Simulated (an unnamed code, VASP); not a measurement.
# CdS (Hawleyite) in two plane-wave programs

Aim: how closely do two programs agree when they are given the same cell, functional and k mesh?

Calculated with the unnamed code; plane waves, with VASP 6.6.1 beside it; single point at PBE, dielectric response at PBE and single point at r2SCAN.

## Step 1: Set-up

It takes space group F-43m (No. 216, cubic). Conventional cell: a = 5.833 Å, b = 5.833 Å, c = 5.833 Å, α = 90.00°, β = 90.00°, γ = 90.00°. Cd has 4 S at 2.53 Å nearest. Nearest to S lie 4 Cd at 2.53 Å. Farther neighbours and most contacts between anions are not listed.

Coordinates:

```cif
data_structure
_symmetry_space_group_name_H-M 'P 1'
_symmetry_Int_Tables_number 1
_cell_length_a 4.1246
_cell_length_b 4.1246
_cell_length_c 4.1246
_cell_angle_alpha 60.000
_cell_angle_beta 60.000
_cell_angle_gamma 60.000
_cell_volume 49.62
loop_
_atom_site_label
_atom_site_type_symbol
_atom_site_fract_x
_atom_site_fract_y
_atom_site_fract_z
_atom_site_occupancy
Cd1 Cd 0.00000 0.00000 0.00000 1
S2 S 0.75000 0.75000 0.75000 1
```

## Step 2: VASP: single point, PBE

A single point gives forces, pressure and levels at one fixed geometry, so differences don't come from the geometry; what else differs is listed under the comparison.

Lines of VASP's logs that name or quote its potential files are left out.

INCAR

```
SYSTEM = CdS
PREC = Accurate
ENCUT = 400
EDIFF = 1E-07
NELM = 100
ISMEAR = 0
SIGMA = 0.05
LREAL = .FALSE.
ALGO = Normal
GGA = PE
NBANDS = 32
LWAVE = .FALSE.
LCHARG = .FALSE.
KPAR = 4
LOPTICS = .TRUE.
NEDOS = 2000
CSHIFT = 0.1
```

POSCAR

```
CdS
1.0
    0.0000000000      2.9165000000      2.9165000000
    2.9165000000      0.0000000000      2.9165000000
    2.9165000000      2.9165000000      0.0000000000
Cd S
1 1
Direct
    0.0000000000      0.0000000000      0.0000000000
    0.7500000000      0.7500000000      0.7500000000
```

KPOINTS

```
Automatic mesh
0
Gamma
10 10 10
0 0 0
```

PAW data sets: Cd and S (PBE family, release 64).

Command:

```
$ mpirun -np 4 vasp_std
```

Numbers of over 12 decimals in the logs are rounded to 6 here.

Output:

```text
[banner, memory and clock lines left out]
running    4 mpi-ranks, on    1 nodes
 distrk:  each k-point on    1 cores,    4 groups
 distr:  one band on    1 cores,    1 groups

 POSCAR found type information on POSCAR CdS
 POSCAR found :  2 types and       2 ions
 LDA part: xc-table for (Slater+PW92), standard interpolation
 POSCAR, INCAR and KPOINTS ok, starting setup
 FFT: planning ... GRIDC
 FFT: planning ... GRID_SOFT
 FFT: planning ... GRID
 WAVECAR not read
 entering main loop
       N       E                     dE             d eps       ncg     rms          rms(c)
DAV:   1     0.118655910075E+03    0.11866E+03   -0.67754E+03  3168   0.417E+02
DAV:   2    -0.134862781052E+01   -0.12000E+03   -0.10664E+03  3576   0.147E+02
DAV:   3    -0.664364697588E+01   -0.52950E+01   -0.52572E+01  3728   0.334E+01
[... 8 lines left out ...]
DAV:  12    -0.611828051224E+01   -0.46463E-07   -0.11258E-06  3536   0.406E-03    0.109E-02
DAV:  13    -0.611828147559E+01   -0.96335E-06   -0.10645E-06  3480   0.373E-03    0.493E-03
DAV:  14    -0.611828143772E+01    0.37870E-07   -0.14593E-08  3080   0.531E-04
   1 F= -.61182814E+01 E0= -.61182814E+01  d E =-.294530E-11
 optical routines
 imaginary and real dielectric function
 recalculating local potential from charge density
 direction            1
 direction            2
 direction            3
```

Hardware: 4 MPI ranks of Intel Xeon Platinum 8259CL at 2.50GHz (Skylake/Cascade Lake), shared host.

From OUTCAR (step 2):

```text
ion  position               nearest neighbor table
   1  0.000  0.000  0.000-   2 2.53   2 2.53   2 2.53   2 2.53
   2  0.750  0.750  0.750-   1 2.53   1 2.53   1 2.53   1 2.53

  LATTYP: Found a face centered cubic cell.
 ALAT       =     5.8330000000

 Subroutine GETGRP returns: Found 24 space group operations
 (whereof 24 operations were pure point group operations)

The static configuration has the point symmetry T_d .

 Found     47 irreducible k-points:

   k-points           NKPTS =     47   k-points in BZ     NKDIM =     47   number of bands    NBANDS=     32

   dimension x,y,z NGX =    28 NGY =   28 NGZ =   28
   dimension x,y,z NGXF=    56 NGYF=   56 NGZF=   56

   ENCUT  =  400.0 eV  29.40 Ry    5.42 a.u.   6.73  6.73  6.73*2*pi/ulx,y,z

   NELECT =      18.0000    total number of electrons

 k-points in reciprocal lattice and weights: Automatic mesh
   0.00000000  0.00000000  0.00000000       0.001
   0.10000000  0.00000000  0.00000000       0.008
   0.20000000  0.00000000  0.00000000       0.008
   0.30000000  0.00000000  0.00000000       0.008
   0.40000000  0.00000000  0.00000000       0.008
   0.50000000  0.00000000  0.00000000       0.004
   0.10000000  0.10000000  0.00000000       0.006
   0.20000000  0.10000000  0.00000000       0.024
   0.30000000  0.10000000  0.00000000       0.024
[...]
-0.30000000  0.40000000  0.20000000       0.024
  -0.30000000  0.50000000  0.20000000       0.012

 average (electrostatic) potential at core
       1 -39.2796       2 -89.1701

 E-fermi :   1.5227

 k-point     1 :       0.0000    0.0000    0.0000
  band No.  band energies     occupation
    ...
      5      -5.9309      2.00000
      6      -5.9309      2.00000
      7       1.3155      2.00000
      8       1.3155      2.00000
      9       1.3155      2.00000
     10       2.4628      0.00000
     11       7.8608      0.00000
     12       7.8608      0.00000
     13       7.8608      0.00000
     14      12.7533      0.00000
    ...

 k-point     2 :       0.1000    0.0000    0.0000
  band No.  band energies     occupation
    ...
      5      -5.9324      2.00000
      6      -5.9324      2.00000
      7       0.5709      2.00000
      8       1.2352      2.00000
      9       1.2352      2.00000
     10       3.0908      0.00000
     11       7.6717      0.00000
     12       7.9946      0.00000
     13       7.9946      0.00000
     14      12.3429      0.00000
    ...

 k-point     3 :       0.2000    0.0000    0.0000
  band No.  band energies     occupation
    ...
      5      -5.9311      2.00000
      6      -5.9311      2.00000
      7      -0.5917      2.00000
      8       1.0356      2.00000
      9       1.0356      2.00000
     10       3.8498      0.00000
     11       7.5157      0.00000
     12       8.2673      0.00000
     13       8.2673      0.00000
     14      11.9314      0.00000
    ...

  Total        0.8672038      0.8672038      0.8672038      0.0000000      0.0000000      0.0000000
  in kB       28.0037246     28.0037246     28.0037246      0.0000000      0.0000000      0.0000000
  external PRESSURE =      28.0037246 kB  Pullay stress =       0.0000000 kB

  energy-cutoff  :      400.00
  volume of cell :       49.62
      direct lattice vectors                 reciprocal lattice vectors
     0.000000000  2.916500000  2.916500000    -0.171438368  0.171438368  0.171438368
     2.916500000  0.000000000  2.916500000     0.171438368 -0.171438368  0.171438368
     2.916500000  2.916500000  0.000000000     0.171438368  0.171438368 -0.171438368

 POSITION                                       TOTAL-FORCE (eV/Angst)
 -----------------------------------------------------------------------------------
      0.00000      0.00000      0.00000        -0.000000     -0.000000      0.000000
      4.37475      4.37475      4.37475         0.000000      0.000000     -0.000000
 -----------------------------------------------------------------------------------
    total drift:                                0.000001      0.000001      0.000001

  FREE ENERGIE OF THE ION-ELECTRON SYSTEM (eV)
  ---------------------------------------------------
  free  energy   TOTEN  =        -6.1182814377 eV

  energy  without entropy=       -6.1182814377  energy(sigma->0) =       -6.11828144

 plasma frequency squared (from intraband transitions) (eV^2)
  --------------------------------------------------------------------------------------
       0.000       0.000      -0.000
       0.000       0.000       0.000
      -0.000       0.000       0.000

[... 3 further parts left out ...]
```

## Step 3: unnamed code: single point, PBE

The unnamed code runs on its default PAW (the set named soft_2) files.

The same cell, functional, mesh and smearing now go to the unnamed code, which takes its cutoff from its data sets.

input.yaml

```yaml
crystal:
  lattice:
    - [0.0, 2.9165, 2.9165]
    - [2.9165, 0.0, 2.9165]
    - [2.9165, 2.9165, 0.0]
  atoms:
    - { symbol: Cd, position: [0.0, 0.0, 0.0] }
    - { symbol: S, position: [0.75, 0.75, 0.75] }
hamiltonian:
  xc: pbe
  pseudopotentials: { kind: paw }
kpoints:
  mp_grid: { grid: [10, 10, 10] }
scf:
  occupations: { method: gaussian, width: 0.05 }
  n_extra_bands: 4
output:
  forces: true
  stress: true
  eigenvalues: true
```

Command:

```
$ dft run input.yaml --threads 2 --pin off --max-ram 4608MiB --backend cpu --events-out ev --progress --plain --runs-dir out
```

Output:

```text
scf.n_extra_bands = 4 over 13 filled bands (N_el = 26.0): the run solves 17 bands
Engine: dft, aarch64-unknown-linux-gnu
Pseudopotentials: kind: paw
Pseudopotential: Cd, paw, valence charge 20, recommended cutoff 420 eV (normal), Cd.paw
Pseudopotential: S, paw, valence charge 6, recommended cutoff 420 eV (normal), S.paw
[... 14 lines left out ...]
PAW one-centre angular grid: Cd, 590 points (default); XC on 64 Gauss nodes
PAW one-centre angular grid: S, 110 points (default); XC on 64 Gauss nodes
Initial density: superposition of atomic densities (neutral atoms: chi_scale 0, normalization atom), corrected by the library's trained network
Initial wavefunctions: pseudopotential atomic-orbital guess
Functional: x = pbe(κ = 0.804, μ = 0.219515), c = pbe(β = 0.066725)
SCF iter   1: F=—  HF=-9157.807406 eV  |F-HF|=—  |Δ(HF+E_count)|=         —  Δρ=5.94e-4  dr2=2.24e-4  ethr=1.77e-3  ⟨swp⟩=5.3  Hψ=3914  notcnv=0
preconditioner: auto → none  [insulator: Δε(μ)=1.140 eV  Ē_g=12.374 eV  σ=0.050 eV  W_gap=1.00  n_scr=14 (ndim 8)  ℏωp=22.4 eV  f_vac=0.128  D(μ)=0.00/eV (n_scr^D=0)  ε∞_Penn≈4.3]
SCF iter   2: F=—  HF=-9157.808023 eV  |F-HF|=—  |Δ(HF+E_count)|=   6.17e-4  Δρ=3.28e-4  dr2=3.13e-5  ethr=8.61e-7  ⟨swp⟩=2.4  Hψ=1818  notcnv=0
SCF iter   3: F=—  HF=-9157.808059 eV  |F-HF|=—  |Δ(HF+E_count)|=   3.64e-5  Δρ=1.16e-4  dr2=3.10e-6  ethr=1.20e-7  ⟨swp⟩=2.0  Hψ=1187  notcnv=0
SCF iter   4: F=—  HF=-9157.808079 eV  |F-HF|=—  |Δ(HF+E_count)|=   1.95e-5  Δρ=3.28e-5  dr2=2.48e-7  ethr=1.19e-8  ⟨swp⟩=2.0  Hψ=1222  notcnv=0
iter 5 did not close the SCF: its close was put off for the readings that it lacked (scf_convergence_deferred on its scf_iter line)
SCF iter   5: F=-9157.808081 eV  HF=-9157.808081 eV  |F-HF|=3.90e-8  |Δ(HF+E_count)|=   2.00e-6  Δρ=5.99e-6  dr2=2.50e-8  ethr=9.54e-10  ⟨swp⟩=2.0  Hψ=1222  notcnv=0
SCF iter   6: F=-9157.808081 eV  HF=-9157.808081 eV  |F-HF|=2.26e-9  |Δ(HF+E_count)|=   4.95e-8  Δρ=2.70e-6  dr2=2.56e-9  ethr=9.61e-11  ⟨swp⟩=2.0  Hψ=2820  notcnv=0
SCF 1 converged in 6 iterations: F = -9157.808081 eV  dr2 = 2.56e-9
  greatest PAW one-centre occupation: 1.000 electrons in one spin orbital (limit 2), on the Cd atom at site 0 (counted from 0), in its partial waves of l = 0
SCF converged after 6 iterations
Free energy (F): -9157.808081 eV
Harris-Foulkes:  -9157.808081 eV  (|F-HF|=2.26e-9)
Internal energy: -9157.808081 eV  (E = F + TS)
E sigma→0 (E₀):  -9157.808081 eV
Fermi energy:    7.483658 eV
--- Per-component energies (eV) ---
  E_band       = -506.652585
  E_kinetic    = 612.018250
  E_local      = -4012.142094  (includes V_loc(G=0)·N_el)
  E_nonlocal   = 62.143873
  E_hartree    = 1842.898799
  E_xc         = -273.989181
  E_vxc        = -309.242188  (∫ρ·V_xc dr)
  E_paw        = -4683.756445  (= ΣΔE_a)
  E_vpaw       = -545.226989  (= ΣTr[D̂ρ^β])
  E_aug_tail   = 0.000016  (compensation charges beyond the density's cutoff)
  E_ewald      = -2704.981299
  E_smearing   = -0.000000  (= −TS)
  E_closure    = -0.000000  (closes the sum)
  Σ components = -9157.808081   (vs F -9157.808081, Δ=0.00e0)
--- Forces (eV/Å), atoms counted from 1 ---
  atom   1  Cd    -0.00000000     0.00000000     0.00000000
  atom   2  S      0.00000000    -0.00000000     0.00000000
  max |Σ_I F_I| component: 1.30e-16 eV/Å
--- Stress (GPa, compression-positive) ---
        2.847994       0.000000      -0.000000
        0.000000       2.847994       0.000000
       -0.000000       0.000000       2.847994
  P = ⅓ Tr σ = 2.8480 GPa (28.480 kbar)
--- Band table (eV; the first three rows and the last of 47) ---
  k-point 0: bands = [... 9 lower, -0.3308, 6.9097, 6.9097, 6.9097, 8.0553, 13.4358, 13.4358, 13.4358]
  k-point 1: bands = [... 9 lower, -0.3316, 6.1684, 6.8297, 6.8297, 8.6805, 13.2455, 13.5684, 13.5684]
  k-point 2: bands = [... 9 lower, -0.3304, 5.0089, 6.6306, 6.6306, 9.4397, 13.0841, 13.8397, 13.8397]
  k-point 46: bands = [... 9 lower, 0.2826, 3.0087, 4.6819, 4.7544, 12.0147, 12.2031, 14.5455, 15.0770]
```

It took 1.8 s on 2 threads of Arm Neoverse V2, shared host; peak memory 0.32 GiB.

In the SCF lines HF is the Harris–Foulkes energy and dr2 the Hartree energy of the density residual, in eV; the loop may stop once dr2 is under the threshold and the program's other checks hold. Hψ counts applications of the Hamiltonian.

The run ends at a pressure of 2.85 GPa.

## Step 4: Differences

Known differences besides the potentials themselves: the data sets hold 26 valence electrons in the unnamed code (default PAW (the set named soft_2) files) and 18 in VASP; the cutoff is 420 eV in the unnamed code and 400 eV in VASP; VASP leaves aspherical gradient terms in its spheres out (LASPH is not set), the unnamed code keeps them. Total energies have different zeros and are not compared.

The two programs side by side:

```
              quantity  unnamed  VASP  difference
        pressure (GPa)    2.85   2.80       +0.05
gap on the k mesh (eV)   1.146  1.147      -0.002
```

A gap on the mesh is an upper bound, since the band edges may lie between its points. The unnamed code's pressure holds a Pulay correction of 0.04 GPa; VASP's holds none.

## Step 5: Other set-ups

Further runs change the set-up of one program: the unnamed code's method, potentials or start, or VASP's data sets, cutoff or form of LDA. The table gives the unnamed code less VASP for each quantity, since a change that brings one quantity closer may part another.

```
                              run  pressure (GPa)  gap on the k mesh (eV)
                         as above           0.048                 -0.0017
The unnamed code's all-electron LAPW method           0.081                 -0.0016
```

The further unnamed-code run took 12 s on 2 threads of Arm Neoverse V2, shared host.

## Step 6: VASP: dielectric response, PBE

The response to a field tests empty states and converges slowly with the mesh.

INCAR

```
SYSTEM = CdS
PREC = Accurate
ENCUT = 400
EDIFF = 1E-08
NELM = 100
ISMEAR = 0
SIGMA = 0.01
LREAL = .FALSE.
ALGO = Normal
GGA = PE
NBANDS = 15
LWAVE = .FALSE.
LCHARG = .FALSE.
KPAR = 4
LEPSILON = .TRUE.
```

POSCAR is that of step 2.

KPOINTS is that of step 2.

Command:

```
$ mpirun -np 4 vasp_std
```

Output:

```text
[... set-up lines as in an earlier step ...]
 entering main loop
       N       E                     dE             d eps       ncg     rms          rms(c)
DAV:   1     0.926250367477E+02    0.92625E+02   -0.79768E+03  1458   0.893E+02
DAV:   2    -0.317984059297E+01   -0.95805E+02   -0.91843E+02  1711   0.245E+02
DAV:   3    -0.664158848002E+01   -0.34617E+01   -0.34546E+01  1746   0.486E+01
DAV:   4    -0.666375160975E+01   -0.22163E-01   -0.22161E-01  1809   0.374E+00
[...]
DAV:  15    -0.611828148230E+01    0.15416E-07   -0.14443E-08  1616   0.909E-04    0.195E-03
DAV:  16    -0.611828144748E+01    0.34821E-07   -0.13980E-08  1476   0.856E-04    0.267E-04
DAV:  17    -0.611828144839E+01   -0.91131E-09   -0.20871E-09   880   0.405E-04
   1 F= -.61182814E+01 E0= -.61182814E+01  d E =-.102069E-33
 Linear response reoptimize wavefunctions to high precision
DAV:   1    -0.611828145239E+01   -0.39959E-08   -0.16778E-10  1020   0.123E-04
DAV:   2    -0.611828145239E+01   -0.63665E-11   -0.23308E-11   824   0.434E-05
 Linear response G [H, r] |phi>, progress :
  Direction:   1
[...]
RMM:  13    -0.776521846715E+00    0.30534E-06    0.27323E-07  4091   0.367E-05    0.118E-05
RMM:  14    -0.776521737359E+00    0.10936E-06    0.34162E-08  2397   0.353E-05    0.157E-06
 change of polarisation eV/A/(eV/A) component  2 :     0.257     1.441     0.104
 dielectric tensor                  component  2 :     0.936     6.257     0.381
 Linear response to external field, progress :
  Direction:   3
       N       E                     dE             d eps       ncg     rms          rms(c)
RMM:   1    -0.720299092624E+00   -0.72030E+00   -0.33421E+00 10452   0.316E+00
RMM:   2    -0.768279038039E+00   -0.47980E-01   -0.13241E-02  8427   0.604E-01    0.160E+00
RMM:   3    -0.735154447566E+00    0.33125E-01   -0.34549E-02  8288   0.899E-01    0.850E-01
RMM:   4    -0.754356902797E+00   -0.19202E-01   -0.23941E-02  8402   0.806E-01    0.229E-01
[...]
RMM:  12    -0.776519942936E+00    0.43934E-07    0.36495E-07  6998   0.134E-04    0.172E-05
RMM:  13    -0.776519636942E+00    0.30599E-06   -0.14734E-07  4108   0.367E-05    0.118E-05
RMM:  14    -0.776519525415E+00    0.11153E-06    0.21079E-08  2372   0.352E-05    0.156E-06
 change of polarisation eV/A/(eV/A) component  3 :     0.203     0.219     1.441
 dielectric tensor                  component  3 :     0.742     0.798     6.257
 Born effective charges drift removed
```

Parts of OUTCAR (step 6):

```text
  Total        0.8675206      0.8675206      0.8675206     -0.0000000     -0.0000000      0.0000000
  in kB       28.0139546     28.0139546     28.0139546     -0.0000000     -0.0000000      0.0000000
  external PRESSURE =      28.0139546 kB  Pullay stress =       0.0000000 kB

 POSITION                                       TOTAL-FORCE (eV/Angst)
 -----------------------------------------------------------------------------------
      0.00000      0.00000      0.00000        -0.000000     -0.000000     -0.000000
      4.37475      4.37475      4.37475         0.000000      0.000000      0.000000
 -----------------------------------------------------------------------------------
    total drift:                                0.000001      0.000001      0.000001

 MACROSCOPIC STATIC DIELECTRIC TENSOR (including local field effects in DFT)
 ------------------------------------------------------
           6.257293     0.000000     0.000000
           0.000000     6.257293     0.000000
           0.000000     0.000000     6.257293
 ------------------------------------------------------

[... 1 part as in an earlier step ...]

[... 1 further part left out ...]
```

## Step 7: unnamed code: dielectric response, PBE

The same cell, functional and mesh now go to the unnamed code, which takes its cutoff from its data sets.

input.yaml, the sections that differ from step 3:

```yaml
scf:
  occupations: { method: fixed }
dielectric:
  method: response
# crystal, hamiltonian, kpoints: as in step 3
# output: removed
```

Command:

```
$ dft run input.yaml --threads 2 --pin off --max-ram 4608MiB --backend cpu --events-out ev --progress --plain --runs-dir out
```

Output:

```text
[...]
Crystal: 2 atoms, lattice volume = 49.615 Å³
Basis set: ecut = 420 eV, 941 PW (Γ), exchange–correlation on 60×60×60 points (8 copies of the dense FFT grid, shifted against one another)
Bands: 17, of which v1, the nominal top of the filled ones, is band 13 counted from 1 (12 counted from 0)
Symmetry: 24 space group operations
k-points: 171 of 1000 (irreducible under 4 space group operations, time reversal used)
[...]
site 0:
         2.17453    0.00000    0.00000
        -0.00000    2.17453    0.00000
        -0.00000    0.00000    2.17453
    site 1:
        -2.17453   -0.00000   -0.00000
         0.00000   -2.17453   -0.00000
         0.00000   -0.00000   -2.17453
  Z* charge neutrality: 5.045e-4 e pre-enforcement
  solved inside a basis spanned on kpoints, on 10×10×10 k-points, its susceptibility summed on 14×14×14: ε∞ is read to err by 1.9e-2, Z* by 2.1e-2 e (field_mesh: kpoints solves on kpoints); Z* is corrected for what the basis lacks
[key lines of the parts left out:]
SCF converged after 7 iterations
Free energy (F): -9157.808081 eV
Fermi energy:    6.909673 eV
```

It took 48 s on 2 threads; peak memory 0.71 GiB.

## Step 8: Comparison

What differs besides the data sets and the points named for the pairs above, as far as they apply: VASP's response is taken on the typed mesh, the unnamed code refines its own for the field response alone. Total energies have different zeros and are not compared.

Compared:

```
                                     quantity  unnamed  VASP  difference
                                        ε∞ xx    6.15   6.26     -1.72 %
                                        ε∞ yy    6.15   6.26     -1.72 %
                                        ε∞ zz    6.15   6.26     -1.72 %
Born charge of Cd1 (mean of the diagonal) (e)    2.17   2.19       -0.01
 Born charge of S2 (mean of the diagonal) (e)   -2.17  -2.19       +0.01
```

## Correction: too coarse a k mesh for the dielectric tensor

The dielectric tensor of VASP's dielectric run in step 6 comes from a 10×10×10 mesh. It converges far more slowly with the k mesh than the energy does, because the transitions with the least energy weigh most and often lie in a small part of the zone. VASP doesn't warn of that, so only denser meshes can show it.

The rerun has a denser mesh.

KPOINTS:

```
Automatic mesh
0
Gamma
20 20 20
0 0 0
```

The runs of the test:

| run | k mesh | ε∞ xx | Born charge xx of the first Cd (e) | Born charge xx of the first S (e) |
| --- | --- | --- | --- | --- |
| first run | 10×10×10 | 6.257 | 2.187 | -2.187 |
| the same again | 10×10×10 | 6.257 | 2.187 | -2.187 |
| test | 15×15×15 | 6.136 | 2.181 | -2.181 |
| rerun | 20×20×20 | 6.123 | 2.181 | -2.181 |

The last two rows agree within 0.014 in ε∞ and 0.001 e, so these results are converged in this setting to about that. The first run was on 4 MPI ranks of Intel Xeon Platinum 8259CL at 2.50GHz (Skylake/Cascade Lake), shared host. The new runs used another build of VASP 6.6.1, on 4 MPI ranks of AMD EPYC (Zen 4) in a virtual machine, shared host.

ε∞ xx goes from 6.257 to 6.123 (-2.1 %). These values supersede the first ones. Other numbers and conclusions above still rest on the first settings, and may be off too.

Beside the unnamed code, whose run is unchanged and keeps its own mesh (differences are the unnamed code less VASP):

| quantity | unnamed code | VASP, first | VASP, rerun | difference, first | difference, rerun |
| --- | --- | --- | --- | --- | --- |
| ε∞ xx | 6.150 | 6.257 | 6.123 | -0.108 | +0.027 |
| mean Born charge of the first Cd (e) | 2.174 | 2.187 | 2.181 | -0.013 | -0.006 |
| mean Born charge of the first S (e) | -2.174 | -2.187 | -2.181 | +0.013 | +0.006 |

The rerun lies closer to the unnamed code in every row, so VASP's set-up was at least part of the first difference there.

(Continued in part 2 of 2.)

[Lines on the potential files, build, host, timing and source positions are cut from VASP's logs without a mark.]

[Logs are printed without paths, hosts, clocks, repeated set-up lines and the standing remarks that a program may print on its own settings, such as how far it seeks lower states.]

[Hosts, paths, dates, database ids (printed as entryN), source tags and the programs' standing remarks are cut or masked in the printed files.]
